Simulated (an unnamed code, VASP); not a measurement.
## One calculation of PC, two programs

```
P C
1.0
     3.21177    0.00000    0.00000
     0.00000    3.21177    0.00000
     0.00000    0.00000    3.21177
P C
1 1
Cartesian
  0.0000 0.0000 0.0000
  1.6059 1.6059 1.6059
```

Change from the starting cell: species swapped into the ScIr type (Pm-3m, No. 221).

Alike in both runs: task relaxation of cell and atoms; functional PBE; k mesh 6 × 6 × 6; occupations gaussian, width 0.2 eV; no spin polarisation.

|  | VASP | unnamed code |
| --- | --- | --- |
| version | VASP 6.6.1 | unnamed code |
| potentials or method | VASP PAW PBE potentials, release 64 (P, C), cutoff 600 eV | scalar-relativistic, plane waves, PAW |
| valence electrons in the cell | 9 | 9 |

The unnamed code gave:

* gap on the k mesh at the Fermi level, each at its own relaxed structure (eV): none
* relaxed volume (Å³/atom): 9.56
* relaxed cell length with the largest relative difference (Å): 2.674

Task: What did VASP give for the same quantities?

Result: gap on the k mesh at the Fermi level, each at its own relaxed structure (eV): none; relaxed volume (Å³/atom): 9.62; relaxed cell length with the largest relative difference (Å): 2.680.

A gap of «none» marks a metal or a gap that the smearing closes.

Noted on VASP's run: the volume moved by over 15 %; too few bands were computed for a metal, which may touch its energy and stress.

Run times:

|  | VASP | unnamed code |
| --- | --- | --- |
| wall time | not given | 2.5 s |
| run on | 1 core | 1 thread |
| processor | AMD EPYC 7R43 (Zen 3) | Intel Xeon Platinum 8488C (Sapphire Rapids) |
| launch command | `mpirun -np 1 vasp_std > vasp.out` | `dft run input.yaml --threads 1 --pin off --max-ram 2560MiB --backend cpu --events-out ev --progress --plain --runs-dir out` |

Each time is that of a single run on a host shared with other jobs, which can slow it. The unnamed code's time covers its whole relaxation, of 6 steps. The unnamed code was a development build. These times show the scale of the cost.

A second look at the settings:

There is a warning in the output of the VASP run above:

```
Your highest band is occupied at some k-points! Unless you are
performing a calculation for an insulator or semiconductor, without
unoccupied bands, you have included TOO FEW BANDS!! Please increase
the parameter NBANDS in file INCAR to ensure that the highest band
is unoccupied at all k-points. It is always recommended to include
a few unoccupied bands to accelerate the convergence of
molecular-dynamics runs (even for insulators or semiconductors),
since the presence of unoccupied bands improves wavefunction
prediction and helps to suppress 'band-crossings'.
```

With 8 bands the highest one wasn't always empty. A run without an empty band can't tell whether further states should be occupied, and if they should, its results are off.

The run was repeated with this line in the INCAR, all else as before:

```
NBANDS = 14
```

The warning no longer appears.

|  | first run | second run |
| --- | --- | --- |
| relaxed volume per atom (Å³) | 9.62 | 9.62 |
| relaxed length of the first cell vector (Å) | 2.680 | 2.680 |

Here the values hardly move, which could only be known by checking.

Both runs used VASP 6.6.1, the later one in a build with local bug fixes.
